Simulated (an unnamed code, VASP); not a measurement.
# ZnO (zincite) in two plane-wave programs, part 2 of 3

One calculation is typed for both programs; each brings its own data sets. How far apart do they land? The cell is taken from a series of runs on this material, whose earlier steps may have relaxed, scaled, displaced or heated it; both programs get it as it stands.

VASP 6.6.1 and the unnamed code.

So far: Starting point; the unnamed code: zone-centre phonons, LDA.

**3. VASP: zone-centre phonons, LDA**

Level of this step: LDA; plane waves and PAW (Zn, O) (VASP).

The same cell, functional (in two slightly different forms) and mesh now go to VASP, with its own data sets.

Lines of VASP's logs that name or quote its potential files are left out.

INCAR reads:

```
SYSTEM = ZnO
PREC = Accurate
ENCUT = 600
EDIFF = 1E-08
NELM = 120
ISMEAR = 0
SIGMA = 0.01
LREAL = .FALSE.
ALGO = Normal
GGA = PW92
NBANDS = 24
LORBIT = 11
LWAVE = .FALSE.
LCHARG = .FALSE.
ISIF = 2
IBRION = 8
LEPSILON = .TRUE.
LASPH = .TRUE.
GGA_COMPAT = .FALSE.
EFERMI = MIDGAP
```

POSCAR reads:

```
ZnO
1.0
    3.1874549898      0.0000000000      0.0000000000
   -1.5937274949      2.7604169946      0.0000000000
    0.0000000000      0.0000000000      5.1524030769
Zn O
2 2
Direct
    0.3333333334      0.6666666668      0.5002724439
    0.6666666668      0.3333333334      0.0002724439
    0.6666666668      0.3333333334      0.3787375561
    0.3333333334      0.6666666668      0.8787375561
```

KPOINTS reads:

```
Automatic mesh
0
Gamma
9 9 6
0 0 0
```

The projector-augmented-wave data sets are Zn and O (LDA family, release 64).

Started as:

```
$ mpirun -np 1 vasp_std
```

The log of the run:

```text
[banner, memory and clock lines left out]
running    1 mpi-ranks, on    1 nodes
 distrk:  each k-point on    1 cores,    1 groups
 distr:  one band on    1 cores,    1 groups

 POSCAR found type information on POSCAR ZnO
 POSCAR found :  2 types and       4 ions
|                                                                             |
|               ----> ADVICE to this user running VASP <----                  |
|                                                                             |
|     You enforced a specific xc type in the INCAR file but a different       |
|     [... a line on the potential file left out ...]
|     I HOPE YOU KNOW WHAT YOU ARE DOING!                                     |
|                                                                             |

 LDA part: xc-table for (Slater(with rela. corr.)+PW92), standard interpolation
 POSCAR, INCAR and KPOINTS ok, starting setup
 FFT: planning ... GRIDC
 FFT: planning ... GRID_SOFT
 FFT: planning ... GRID
 WAVECAR not read
 entering main loop
       N       E                     dE             d eps       ncg     rms          rms(c)
DAV:   1     0.303118851690E+03    0.30312E+03   -0.20335E+04  2328   0.245E+03
DAV:   2     0.566338180789E+01   -0.29746E+03   -0.28235E+03  2528   0.464E+02
DAV:   3    -0.237721952477E+02   -0.29436E+02   -0.29195E+02  2576   0.149E+02
DAV:   4    -0.242678865212E+02   -0.49569E+00   -0.49535E+00  2728   0.201E+01
DAV:   5    -0.242709637164E+02   -0.30772E-02   -0.30772E-02  2584   0.152E+00    0.156E+01
DAV:   6    -0.210975991887E+02    0.31734E+01   -0.82868E+00  3944   0.659E+01    0.100E+01
DAV:   7    -0.212362822809E+02   -0.13868E+00   -0.25298E+00  2392   0.176E+01    0.584E+00
DAV:   8    -0.212257369947E+02    0.10545E-01   -0.65106E-01  3112   0.761E+00    0.168E+00
DAV:   9    -0.211725701257E+02    0.53167E-01   -0.12851E-01  3512   0.716E+00    0.327E-01
DAV:  10    -0.211750173593E+02   -0.24472E-02   -0.40808E-02  2328   0.145E+00    0.107E-01
DAV:  11    -0.211749009473E+02    0.11641E-03   -0.68968E-04  2792   0.227E-01    0.230E-02
DAV:  12    -0.211749050336E+02   -0.40863E-05   -0.37319E-05  2768   0.138E-01    0.104E-02
DAV:  13    -0.211749067046E+02   -0.16710E-05   -0.55679E-06  3600   0.701E-02    0.122E-02
DAV:  14    -0.211749044823E+02    0.22223E-05   -0.38557E-06  3352   0.222E-02    0.306E-03
DAV:  15    -0.211749044430E+02    0.39337E-07   -0.88379E-07  2448   0.743E-03    0.110E-03
DAV:  16    -0.211749044258E+02    0.17184E-07   -0.33058E-08  2504   0.153E-03    0.553E-04
DAV:  17    -0.211749044186E+02    0.71486E-08   -0.80469E-09  1448   0.225E-03
   1 F= -.21174904E+02 E0= -.21174904E+02  d E =0.000000E+00
 Linear response reoptimize wavefunctions to high precision
DAV:   1    -0.211749044188E+02   -0.16371E-09   -0.19123E-08  2768   0.135E-03
DAV:   2    -0.211749044188E+02   -0.36380E-10   -0.13188E-10  1264   0.945E-05
 Linear response G [H, r] |phi>, progress :
  Direction:   1
       N       E                     dE             d eps       ncg     rms
RMM:   1    -0.881910352424E+02   -0.88191E+02    0.39684E+02  4743   0.114E+02
 LRF_COMMUTATOR internal error: the vector H(1)-e(1) S(1) |phi(0)> is not orthog
 onal to |phi(0)> (-1.046840251206771E-004,6.659603424274962E-015)
 LRF_COMMUTATOR internal error: the vector H(1)-e(1) S(1) |phi(0)> is not orthog
 onal to |phi(0)> (1.046840251592851E-004,-2.997602166487923E-015)
RMM:   2    -0.929638584223E+02   -0.47728E+01   -0.12639E+01  3311   0.388E+01
 LRF_COMMUTATOR internal error: the vector H(1)-e(1) S(1) |phi(0)> is not orthog
 onal to |phi(0)> (-1.046840251295381E-004,9.024031522031351E-015)
 LRF_COMMUTATOR internal error: the vector H(1)-e(1) S(1) |phi(0)> is not orthog
 onal to |phi(0)> (1.046840251545111E-004,-4.642120021713936E-015)
RMM:   3    -0.933699984068E+02   -0.40614E+00   -0.11207E+00  4053   0.802E+00
RMM:   4    -0.933721934927E+02   -0.21951E-02   -0.17591E-02  3863   0.118E+00
RMM:   5    -0.933726283287E+02   -0.43484E-03   -0.68454E-04  4155   0.271E-01
RMM:   6    -0.933727089736E+02   -0.80645E-04   -0.18748E-04  4027   0.502E-02
RMM:   7    -0.933727048024E+02    0.41712E-05   -0.77122E-05  4183   0.129E-02
RMM:   8    -0.933727023847E+02    0.24177E-05   -0.47436E-05  4016   0.340E-03
RMM:   9    -0.933726989528E+02    0.34319E-05   -0.89803E-06  3292   0.125E-03
RMM:  10    -0.933726983775E+02    0.57527E-06    0.24705E-06  2652   0.711E-04
RMM:  11    -0.933726979328E+02    0.44471E-06   -0.39150E-05  2333   0.571E-04
RMM:  12    -0.933726977560E+02    0.17680E-06   -0.32182E-05  2088   0.534E-04
RMM:  13    -0.933726977957E+02   -0.39667E-07   -0.30415E-05  2009   0.532E-04
RMM:  14    -0.933726977773E+02    0.18357E-07   -0.33601E-05  1928   0.533E-04
 Linear response G [H, r] |phi>, progress :
  Direction:   2
[...]
dielectric tensor                  component  3 :    -0.408    -0.304     5.572
 Linear response to external field, progress :
  Direction:   1
       N       E                     dE             d eps       ncg     rms          rms(c)
RMM:   1    -0.496913059721E+00   -0.49691E+00   -0.22281E+00  8610   0.488E+00
RMM:   2    -0.596278023219E+00   -0.99365E-01   -0.98301E-03 10953   0.120E+00    0.111E+00
RMM:   3    -0.588218855451E+00    0.80592E-02   -0.61709E-03 10880   0.537E-01    0.619E-01
[...]
RMM:   7    -0.573578411015E+00   -0.91187E-04   -0.99032E-07  3936   0.710E-03    0.201E-03
RMM:   8    -0.573590550411E+00   -0.12139E-04    0.20937E-08  4014   0.194E-03    0.269E-04
RMM:   9    -0.573590632967E+00   -0.82555E-07    0.32356E-08  3902   0.466E-04    0.116E-04
RMM:  10    -0.573591043796E+00   -0.41083E-06    0.14702E-08  3259   0.151E-04    0.217E-05
RMM:  11    -0.573591088598E+00   -0.44802E-07    0.28089E-09  1859   0.504E-05    0.698E-06
 change of polarisation eV/A/(eV/A) component  3 :    -0.100    -0.075     1.108
 dielectric tensor                  component  3 :    -0.400    -0.298     5.421
 Linear response DOF=           4
 Linear response progress:
  Degree of freedom:   1/  4
       N       E                     dE             d eps       ncg     rms          rms(c)
RMM:   1    -0.210894371978E+00   -0.21089E+00    0.31765E-02 21219   0.259E+00
RMM:   2    -0.209102028731E+00    0.17923E-02   -0.40026E-03 17253   0.625E-01    0.220E-01
RMM:   3    -0.208860376544E+00    0.24165E-03   -0.18237E-04 20452   0.101E-01    0.131E-01
RMM:   4    -0.208441451491E+00    0.41893E-03   -0.14263E-05 19707   0.353E-02    0.377E-03
RMM:   5    -0.208429236865E+00    0.12215E-04   -0.14907E-06 21246   0.651E-03    0.131E-03
RMM:   6    -0.208426478620E+00    0.27582E-05   -0.23400E-07 19679   0.186E-03    0.267E-04
RMM:   7    -0.208426189524E+00    0.28910E-06    0.72208E-08 21337   0.408E-04    0.857E-05
RMM:   8    -0.208425763309E+00    0.42621E-06    0.56907E-08 20226   0.107E-04    0.191E-05
RMM:   9    -0.208425760566E+00    0.27431E-08    0.85142E-09 21305   0.248E-05    0.103E-05
 first order change of Fermi-energy   0.10301E+00
 force on displaced ion       1 direction 1 :  -8.615   0.001   0.000
 Born effective charge ion    1 direction 1 :   2.087  -0.000  -0.000
 Linear response progress:
  Degree of freedom:   2/  4
       N       E                     dE             d eps       ncg     rms          rms(c)
RMM:   1    -0.222511224377E+00   -0.22251E+00    0.31730E-02  5382   0.267E+00
RMM:   2    -0.218440354071E+00    0.40709E-02   -0.41742E-03  4351   0.689E-01    0.214E-01
RMM:   3    -0.218067976404E+00    0.37238E-03   -0.33204E-04  4881   0.131E-01    0.130E-01
RMM:   4    -0.217584572635E+00    0.48340E-03   -0.19119E-04  5090   0.930E-02    0.318E-02
RMM:   5    -0.217497841235E+00    0.86731E-04    0.38879E-06  4706   0.232E-02    0.550E-03
RMM:   6    -0.217505566966E+00   -0.77257E-05   -0.38943E-06  5404   0.701E-03    0.259E-03
RMM:   7    -0.217509191380E+00   -0.36244E-05    0.58819E-07  4810   0.325E-03    0.764E-04
RMM:   8    -0.217509651676E+00   -0.46030E-06    0.15059E-08  5322   0.103E-03    0.205E-04
RMM:   9    -0.217509710383E+00   -0.58708E-07    0.66731E-08  5257   0.296E-04    0.603E-05
RMM:  10    -0.217509887729E+00   -0.17735E-06    0.10077E-08  4967   0.100E-04    0.149E-05
RMM:  11    -0.217509877001E+00    0.10728E-07   -0.17323E-08  5419   0.359E-05    0.329E-06
RMM:  12    -0.217509875418E+00    0.15826E-08   -0.91749E-09  5125   0.718E-06    0.113E-06
 first order change of Fermi-energy  -0.15395E+00
 force on displaced ion       1 direction 3 :  -0.000   0.000 -12.757
 Born effective charge ion    1 direction 3 :   0.000   0.000   2.136
 Linear response progress:
  Degree of freedom:   3/  4
       N       E                     dE             d eps       ncg     rms          rms(c)
RMM:   1    -0.360110766670E+00   -0.36011E+00    0.56442E-01 26003   0.422E+00
RMM:   2    -0.351044865092E+00    0.90659E-02   -0.10756E-02 16776   0.111E+00    0.238E-01
RMM:   3    -0.352273936563E+00   -0.12291E-02   -0.98678E-04 19658   0.245E-01    0.132E-01
RMM:   4    -0.353641020104E+00   -0.13671E-02   -0.31580E-04 17070   0.112E-01    0.171E-02
RMM:   5    -0.353637565298E+00    0.34548E-05   -0.15472E-05 20630   0.271E-02    0.359E-03
RMM:   6    -0.353554444676E+00    0.83121E-04   -0.87265E-07 17409   0.678E-03    0.991E-04
RMM:   7    -0.353553214077E+00    0.12306E-05   -0.12354E-07 20888   0.187E-03    0.365E-04
RMM:   8    -0.353551019624E+00    0.21945E-05    0.12243E-08 20638   0.385E-04    0.698E-05
RMM:   9    -0.353549869465E+00    0.11502E-05   -0.55784E-09 18626   0.997E-05    0.211E-05
RMM:  10    -0.353550210527E+00   -0.34106E-06    0.71495E-09 18567   0.447E-05    0.468E-06
RMM:  11    -0.353550312392E+00   -0.10187E-06   -0.73124E-09 20642   0.157E-05    0.312E-06
RMM:  12    -0.353550292649E+00    0.19743E-07   -0.44893E-09 18112   0.468E-06    0.653E-07
RMM:  13    -0.353550288929E+00    0.37200E-08   -0.96436E-10 10281   0.150E-06    0.213E-07
 first order change of Fermi-energy  -0.69171E-01
 force on displaced ion       3 direction 1 :  -9.300  -0.000   0.000
 Born effective charge ion    3 direction 1 :  -2.096   0.000   0.000
 Linear response progress:
  Degree of freedom:   4/  4
       N       E                     dE             d eps       ncg     rms          rms(c)
RMM:   1    -0.379866952806E+00   -0.37987E+00    0.56591E-01  6533   0.416E+00
RMM:   2    -0.369848277264E+00    0.10019E-01   -0.10964E-02  4193   0.112E+00    0.337E-01
RMM:   3    -0.370862329704E+00   -0.10141E-02   -0.13740E-03  4548   0.281E-01    0.171E-01
RMM:   4    -0.371980663459E+00   -0.11183E-02   -0.40532E-04  4290   0.131E-01    0.396E-02
RMM:   5    -0.372114800437E+00   -0.13414E-03   -0.22946E-05  5097   0.324E-02    0.104E-02
RMM:   6    -0.371991428661E+00    0.12337E-03   -0.57189E-06  4542   0.178E-02    0.241E-03
RMM:   7    -0.372010367611E+00   -0.18939E-04   -0.12579E-06  4717   0.504E-03    0.704E-04
RMM:   8    -0.372016467193E+00   -0.60996E-05   -0.27866E-07  4687   0.178E-03    0.443E-04
RMM:   9    -0.372010777540E+00    0.56897E-05    0.69202E-08  4443   0.569E-04    0.609E-05
RMM:  10    -0.372010233060E+00    0.54448E-06    0.29437E-09  5195   0.154E-04    0.312E-05
RMM:  11    -0.372010582109E+00   -0.34905E-06   -0.52507E-09  4502   0.555E-05    0.871E-06
RMM:  12    -0.372010473446E+00    0.10866E-06   -0.73555E-10  4848   0.192E-05    0.401E-06
RMM:  13    -0.372010508937E+00   -0.35492E-07   -0.15944E-10  4795   0.815E-06    0.226E-06
RMM:  14    -0.372010529420E+00   -0.20482E-07    0.30930E-10  4649   0.405E-06    0.994E-07
RMM:  15    -0.372010527261E+00    0.21586E-08    0.40822E-10  2970   0.159E-06    0.199E-07
 first order change of Fermi-energy   0.15377E+00
 force on displaced ion       3 direction 3 :   0.000  -0.000 -12.883
 Born effective charge ion    3 direction 3 :   0.000   0.000  -2.141
 Born effective charges drift removed
 Linear response finished
```

**Rerun: too coarse a k mesh for the dielectric tensor**

The dielectric tensor of VASP's phonon run in step 3 comes from a 9×9×6 mesh. It converges far more slowly with the k mesh than the energy does, because the transitions with the least energy weigh most and often lie in a small part of the zone. VASP doesn't warn of that, so only denser meshes can show it.

The rerun has a denser mesh (without the modes, to save time). Changes to INCAR:

```diff
-IBRION = 8
+KPAR = 1
```

KPOINTS:

```
Automatic mesh
0
Gamma
27 27 18
0 0 0
```

VASP rounds the bands to 32 for these ranks. Before and after:

| run | k mesh | ε∞ zz |
| --- | --- | --- |
| first run | 9×9×6 | 5.421 |
| the same again | 9×9×6 | 5.421 |
| test | 14×14×9 | 5.081 |
| test | 18×18×12 | 5.040 |
| rerun | 27×27×18 | 5.031 |

The last two rows agree within 0.009 in ε∞, so these results are converged in this setting to about that. The first run was on 1 MPI rank of Intel Xeon Platinum 8259CL at 2.50GHz (Skylake/Cascade Lake), shared host. The new runs used another build of VASP 6.6.1, on 16 MPI ranks of AMD EPYC (Zen 4) in a virtual machine, shared host.

ε∞ zz goes from 5.421 to 5.031 (-7.2 %). The new values replace the first ones. The other numbers above are still those of the first settings.

[end of part 2 of 3]

[Lines on the potential files, build, host, timing and source positions are cut from VASP's logs without a mark.]

[Logs are printed without paths, hosts, clocks, repeated set-up lines and the standing remarks that a program may print on its own settings, such as how far it seeks lower states.]

[Hosts, paths, dates, database ids (printed as entryN), source tags and the programs' standing remarks are cut or masked in the printed files.]
